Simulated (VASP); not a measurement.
# ZrO2 (Fm-3m) in VASP: G0W0 quasiparticle levels with LDA

Aim: the G0W0 quasiparticle levels of ZrO2 with LDA.

Everything below comes from runs of VASP 6.6.1. Logs are shortened: lines on timing, memory, paths and dates and some standing lists are left out, and cuts for length are marked.

## Step 1: The cell of the first run

It takes space group Fm-3m (No. 225, cubic). Conventional cell: a = 5.089 Å, b = 5.089 Å, c = 5.089 Å, α = 90.00°, β = 90.00°, γ = 90.00°. Within 2.9 Å of Zr (site symmetry m-3m) lie 8 O at 2.20 Å. O (site symmetry -43m) has 4 Zr at 2.20 Å and 6 O at 2.54 Å within 2.9 Å.

## Step 2: G0W0 quasiparticle levels, LDA

File POSCAR:

```
ZrO2
1.0
    0.0000000000      2.5447135875      2.5447135875
    2.5447135875      0.0000000000      2.5447135875
    2.5447135875      2.5447135875      0.0000000000
Zr O
1 2
Direct
    0.0000000000      0.0000000000      0.0000000000
    0.2500000000      0.2500000000      0.2500000000
    0.7500000000      0.7500000000      0.7500000000
```

File INCAR.step1:

```
PREC = Accurate ; ENCUT = 500
EDIFF = 1E-8 ; ISMEAR = 0
SIGMA = 0.01 ; LREAL = F
LASPH = T ; NELM = 60
ALGO = Normal ; LWAVE = T
LCHARG = F ; GGA = CA
```

File INCAR.step2:

```
PREC = Accurate ; ENCUT = 500
EDIFF = 1E-8 ; ISMEAR = 0
SIGMA = 0.01 ; LREAL = F
LASPH = T ; NELM = 1
ALGO = Exact ; LWAVE = T
LCHARG = F ; GGA = CA
NBANDS = 72 ; LOPTICS = T
ISTART = 1
```

File INCAR.step3:

```
PREC = Accurate ; ENCUT = 500
EDIFF = 1E-8 ; ISMEAR = 0
SIGMA = 0.01 ; LREAL = F
LASPH = T ; ALGO = EVGW0
LWAVE = F ; LCHARG = F
GGA = CA ; NELMGW = 1
NBANDS = 72 ; ENCUTGW = 80.0
NOMEGA = 48 ; PRECFOCK = Fast
ISTART = 1 ; NBANDSGW = 20
```

File KPOINTS:

```
regular mesh
0
Gamma
  4 4 4
```

Potentials or basis: VASP PAW LDA potentials, release 64 (Zr_sv_GW, O_GW).

On the command line:

```
> cat potpaw_LDA.64/Zr_sv_GW/POTCAR potpaw_LDA.64/O_GW/POTCAR > POTCAR
> cp INCAR.step1 INCAR
> mpirun -np 1 vasp_std > vasp.out
> cp INCAR.step2 INCAR
> mpirun -np 1 vasp_std > vasp.out
> cp INCAR.step3 INCAR
> mpirun -np 1 vasp_std > vasp.out
```

OUTCAR:

```text
PREC = Accurate
   ENCUT = 500
   EDIFF = 1E-8
   ISMEAR = 0
   LREAL = F
   LASPH = T
   GGA = CA
   NELMGW = 1
   ENCUTGW = 80.0
   PRECFOCK = Fast
   ISTART = 1

 ion  position               nearest neighbor table
   1  0.000  0.000  0.000-   3 2.20   3 2.20   3 2.20   2 2.20   3 2.20   2 2.20   2 2.20   2 2.20

   2  0.250  0.250  0.250-   1 2.20   1 2.20   1 2.20   1 2.20
   3  0.750  0.750  0.750-   1 2.20   1 2.20   1 2.20   1 2.20

  LATTYP: Found a face centered cubic cell.
 ALAT       =     5.0894271750

  Lattice vectors:

 A1 = (   0.0000000000,   2.5447135875,   2.5447135875)
 A2 = (   2.5447135875,   0.0000000000,   2.5447135875)
 A3 = (   2.5447135875,   2.5447135875,   0.0000000000)

Analysis of symmetry for initial positions (statically):
=====================================================================
 Subroutine PRICEL returns:
 Original cell was already a primitive cell.

 Routine SETGRP: Setting up the symmetry group for a
 face centered cubic supercell.

 Subroutine GETGRP returns: Found 48 space group operations
 (whereof 48 operations were pure point group operations)
 out of a pool of 48 trial point group operations.

The static configuration has the point symmetry O_h .

Analysis of symmetry for dynamics (positions and initial velocities):
=====================================================================
 Subroutine PRICEL returns:
 Original cell was already a primitive cell.

 Routine SETGRP: Setting up the symmetry group for a
 face centered cubic supercell.

 Subroutine GETGRP returns: Found 48 space group operations
 (whereof 48 operations were pure point group operations)
 out of a pool of 48 trial point group operations.

The dynamic configuration has the point symmetry O_h .

 Subroutine INISYM returns: Found 48 space group operations
 (whereof 48 operations are pure point group operations),
 and found     1 'primitive' translations

----------------------------------------------------------------------------------------

                                     Primitive cell

  volume of cell :      32.9569

  direct lattice vectors                    reciprocal lattice vectors
     0.000000000  2.544713587  2.544713587    -0.196485767  0.196485767  0.196485767
     2.544713587  0.000000000  2.544713587     0.196485767 -0.196485767  0.196485767
     2.544713587  2.544713587  0.000000000     0.196485767  0.196485767 -0.196485767

  length of vectors
     3.598768468  3.598768468  3.598768468     0.340323331  0.340323331  0.340323331

  position of ions in fractional coordinates (direct lattice)
     0.000000000  0.000000000  0.000000000
     0.250000000  0.250000000  0.250000000
     0.750000000  0.750000000  0.750000000

  ion indices of the primitive-cell ions
   primitive index   ion index
                 1           1
                 2           2
                 3           3

----------------------------------------------------------------------------------------

 KPOINTS: regular mesh

Automatic generation of k-mesh.
 Grid dimensions read from file:
 generate k-points for:    4    4    4

 Generating k-lattice:

  Cartesian coordinates                     Fractional coordinates (reciprocal lattice)
    -0.049121442  0.049121442  0.049121442     0.250000000  0.000000000  0.000000000
     0.049121442 -0.049121442  0.049121442     0.000000000  0.250000000  0.000000000
     0.049121442  0.049121442 -0.049121442     0.000000000  0.000000000  0.250000000

  Length of vectors
     0.085080833  0.085080833  0.085080833

  Shift w.r.t. Gamma in fractional coordinates (k-lattice)
     0.000000000  0.000000000  0.000000000

 Subroutine IBZKPT returns following result:
 ===========================================

 Found      8 irreducible k-points:

 Following reciprocal coordinates:
            Coordinates               Weight
  0.000000  0.000000  0.000000      1.000000
  0.250000  0.000000  0.000000      8.000000
  0.500000  0.000000  0.000000      4.000000
  0.250000  0.250000  0.000000      6.000000
  0.500000  0.250000  0.000000     24.000000
 -0.250000  0.250000  0.000000     12.000000
  0.500000  0.500000  0.000000      3.000000
 -0.250000  0.500000  0.250000      6.000000
   k-points           NKPTS =      8   k-points in BZ     NKDIM =     64   number of bands    NBANDS=     72
   number of dos      NEDOS =    301   number of ions     NIONS =      3
   total plane-waves  NPLWV =  21952
   dimension x,y,z NGX =    28 NGY =   28 NGZ =   28
   dimension x,y,z NGXF=    56 NGYF=   56 NGZF=   56
   ions per type =               1   2
   NGX,Y,Z   is equivalent  to a cutoff of  12.93, 12.93, 12.93 a.u.
   NGXF,Y,Z  is equivalent  to a cutoff of  25.87, 25.87, 25.87 a.u.
 SYSTEM =  unknown system
   PREC   = accura    normal or accurate (medium, high low for compatibility)
   ISTART =      1    job   : 0-new  1-cont  2-samecut
   ICHARG =      0    charge: 1-file 2-atom 10-const
   ISPIN  =      1    spin polarized calculation?
   LNONCOLLINEAR =      F non collinear calculations
   LSORBIT =      F    spin-orbit coupling
   LASPH  =      T    aspherical Exc in radial PAW
   ENCUT  =  500.0 eV  36.75 Ry    6.06 a.u.   6.56  6.56  6.56*2*pi/ulx,y,z
   NELM   =     60;   NELMIN=  2; NELMDL=  0     # of ELM steps
   EDIFF  = 0.1E-07   stopping-criterion for ELM
   LREAL  =      F    real-space projection
   EDIFFG = 0.1E-06   stopping-criterion for IOM
   NSW    =      0    number of steps for IOM
   IBRION =     -1    ionic relax: 0-MD 1-quasi-New 2-CG
   NFREE  =      0    steps in history (QN), initial steepest desc. (CG)
   ISIF   =      0    stress and relaxation
   ISYM   =      3    0-nonsym 1-usesym 2-fastsym
   POTIM  = 0.5000    time-step for ionic-motion
   TEBEG  =    0.0;   TEEND  =   0.0 temperature during run
   PSTRESS=    0.0 pullay stress
   NELECT =      24.0000    total number of electrons
   NUPDOWN=      -1.0000    fix difference up-down
   EMIN   =  10.00;   EMAX   =-10.00  energy-range for DOS
   EFERMI =   0.00;   METHOD = LEGACY
   ISMEAR =     0;   SIGMA  =   0.01  broadening in eV -4-tet -1-fermi 0-gaus
   EFERMI_NEDOS =   21; number of points for ismear=-14 and -15
   IALGO  =     38    algorithm
   IMIX   =      4    mixing-type and parameters
     AMIX     =   0.40;   BMIX     =  1.00
     AMIX_MAG =   1.60;   BMIX_MAG =  1.00
  volume/ion in A,a.u.               =      10.99        74.13
  Fermi-wavevector in a.u.,A,eV,Ry     =   1.472865  2.783312 29.515553  2.169332
  Thomas-Fermi vector in A             =   2.587828
   LORBIT       =      0    0 simple, 1 ext, 2 COOP (PROOUT), +10 PAW based schemes
   GGA     = CA    functional components
   LHFCALC =     T    Hartree Fock is set to
   PRECFOCK=fast      Normal, Fast or Accurate (Low or Medium for compatibility)
   ENCUT4O =  -1.0   cutoff for four orbital integrals eV
   NKREDX  =     1    reduce k-point grid by
   NKREDY  =     1    reduce k-point grid by
   NKREDZ  =     1    reduce k-point grid by
   AEXX    =    1.0000 exact exchange contribution
   HFSCREEN=    0.0000 screening length (either q_TF or 0.3 A-1)
   HFSCREENC=   0.0000 screening length for correlation (either q_TF or 0.3 A-1)
   ENCUTFOCK=  -1.0 apply spherical cutoff to Coloumb kernel
   IVDW    =     0    specifies the selected vdW correction
   LEPSILON=     F    determine dielectric tensor
   LRPA    =     F    only Hartree local field effects (RPA)
   LRPAFORCE           =     F    calculate RPA forces
   ENCUTGW             =  80.0    cutoff for response function in eV
   ENCUTGWSOFT         =  64.0    soft cutoff for Coulomb kernel in GW response function in eV
   ENCUTLF             =  -1.0    cutoff for local field effects
   NELMGW              =     1    number of iterations in solving QP/BSE equation
   NELMHF              =     1    number of iterations in the inner HF iteration
   NKREDLFX            =     1    NKREDLFY  =   1   NKREDLFZ  =   1
 non-spin polarized calculation
 Gauss-broadening in eV      SIGMA  =   0.01
  energy-cutoff  :      500.00
  volume of cell :       32.96
 maximum number of plane-waves:       869
 NGX is ok and might be reduce to    28
  NGX = 16; NGY = 16; NGZ = 16
   NGX = 13   NGY = 13   NGZ = 13
 maximum number of plane-waves:        59
 NGX is ok and might be reduce to    14

 QP shifts <psi_nk| G(iteration)W_0 |psi_nk>: iteration 1
 for sc-GW calculations column KS-energies equals QP-energies in previous step
 and V_xc(KS)=  KS-energies - (<T + V_ion + V_H > + <T+V_H+V_ion>^1  + <V_x>^1)

 k-point   1 :       0.0000    0.0000    0.0000
  band No.  KS-energies  QP-energies   sigma(KS)   V_xc(KS)     V^pw_x(r,r')   Z            occupation Imag(sigma)

      1     -40.9506     -42.4796     -22.8225     -20.4923     -34.2206       0.6561       2.0000       1.3728
      2     -18.9371     -20.1478     -21.1927     -19.5661     -27.5863       0.7443       2.0000       0.6250
      3     -18.9371     -20.1478     -21.1927     -19.5661     -27.5863       0.7443       2.0000       0.6250
      4     -18.9371     -20.1478     -21.1927     -19.5661     -27.5863       0.7443       2.0000       0.6250
      5     -11.1571     -12.7779     -20.9354     -18.5738     -30.3216       0.6863       2.0000       1.2782
      6      -8.4829     -10.3671     -22.8832     -20.2992     -31.8063       0.7292       2.0000       1.1000
[... 12 lines left out ...]
     19      20.8453      22.0035      -9.6583     -11.0686      -4.3948       0.8212       0.0000      -0.4385
     20      20.8453      22.0035      -9.6583     -11.0686      -4.3948       0.8212       0.0000      -0.4385

 k-point   2 :       0.2500    0.0000    0.0000
  band No.  KS-energies  QP-energies   sigma(KS)   V_xc(KS)     V^pw_x(r,r')   Z            occupation Imag(sigma)

      1     -40.9256     -42.4559     -22.8327     -20.5089     -34.2231       0.6586       2.0000       1.3673
      2     -19.3099     -20.5030     -20.9164     -19.2911     -27.7284       0.7342       2.0000       0.8127
      3     -18.9735     -20.1905     -21.1752     -19.5394     -27.5959       0.7440       2.0000       0.6433
      4     -18.9735     -20.1905     -21.1752     -19.5394     -27.5959       0.7440       2.0000       0.6433
      5     -10.4489     -12.1306     -21.4219     -19.0227     -30.4490       0.7009       2.0000       1.1915
      6      -8.9423     -10.7612     -22.4895     -19.9666     -31.3930       0.7210       2.0000       1.1165
[... 12 lines left out ...]
     19      19.8629      21.2359     -11.1815     -12.8725      -5.8905       0.8119       0.0000      -0.4382
     20      22.6865      23.9995     -10.0727     -11.6742      -4.5673       0.8198       0.0000      -0.5546
[... 102 lines left out ...]
      3     -19.1193     -20.3469     -21.0906     -19.4234     -27.6202       0.7363       2.0000       0.7148
      4     -19.1193     -20.3469     -21.0906     -19.4234     -27.6202       0.7363       2.0000       0.7148
      5      -9.7524     -11.4749     -21.9082     -19.4556     -31.0602       0.7024       2.0000       1.1896
      6      -8.9518     -10.7322     -22.5375     -20.1010     -30.8692       0.7307       2.0000       1.0163
[... 12 lines left out ...]
     19      20.2537      21.4580     -10.8019     -12.3146      -5.0283       0.7961       0.0000      -0.7005
     20      22.7313      24.7287     -13.2382     -15.7128      -7.3378       0.8072       0.0000      -0.7332

 k-point   8 :      -0.2500    0.5000    0.2500
  band No.  KS-energies  QP-energies   sigma(KS)   V_xc(KS)     V^pw_x(r,r')   Z            occupation Imag(sigma)

      1     -40.8849     -42.4399     -22.8485     -20.5391     -34.2274       0.6733       2.0000       1.3583
      2     -19.4179     -20.6095     -20.8572     -19.2351     -27.7777       0.7346       2.0000       0.8628
      3     -19.4179     -20.6095     -20.8572     -19.2351     -27.7777       0.7346       2.0000       0.8628
      4     -19.1237     -20.3505     -21.0849     -19.4159     -27.6131       0.7350       2.0000       0.7142
      5      -9.3354     -11.0829     -22.2453     -19.7986     -30.9540       0.7142       2.0000       1.0952
      6      -9.3354     -11.0829     -22.2453     -19.7986     -30.9540       0.7142       2.0000       1.0952
[... 12 lines left out ...]
     19      22.4753      23.9564     -11.8575     -13.7084      -6.1016       0.8002       0.0000      -0.6396
     20      22.4753      23.9564     -11.8575     -13.7084      -6.1016       0.8002       0.0000      -0.6396
```

Run time: 3 min. Hardware: 1 thread of AMD EPYC 9R45 (Zen 5), shared host; peak memory 0.26 GiB.

What came out:

```
Band gap on the k mesh, mean-field level : 3.24 eV, indirect (least direct gap 3.66 eV)
Quasiparticle gap                        : 4.77 eV
Least direct quasiparticle gap           : 5.13 eV
```

Caveat: the k points lie up to 0.53 Å⁻¹ apart; screening cutoff and mesh are small and nothing is extrapolated, so the quasiparticle values aren't converged. A k mesh can miss the band edges.

Refining the calculation:

A setting needs another look in the VASP run above. The frequency grid, with NOMEGA = 48 and OMEGAMAX left to VASP, is too coarse. By default VASP stretches the grid to reach the deepest valence level, and Zr_sv_GW holds deep semicore states, so few points are left for the transitions near the gap.

The run was repeated with these lines in the INCAR, all else as before:

```
NOMEGA = 96
OMEGAMAX = 30
```

A third run, with NOMEGA = 192, tests whether that is enough.

|  | first run | second run | third run |
| --- | --- | --- | --- |
| quasiparticle gap (eV) | 4.77 | 4.71 | 4.68 |
| least direct quasiparticle gap (eV) | 5.13 | 5.06 | 5.05 |

The gap is not yet settled: the two finer grids differ by 0.03 eV. VASP's default broadening (CSHIFT) shrinks with the grid's spacing, so finer grids also sharpen the poles, and the three values, 4.68 to 4.77 eV, show the uncertainty from this source. The k mesh, the bands and the response cutoff are unchanged, so this says nothing about their convergence.

All runs used VASP 6.6.1, the later ones in a build with local bug fixes that don't change this comparison. The second took 88 s on one core of an Intel Xeon 6975P-C, on a shared host.
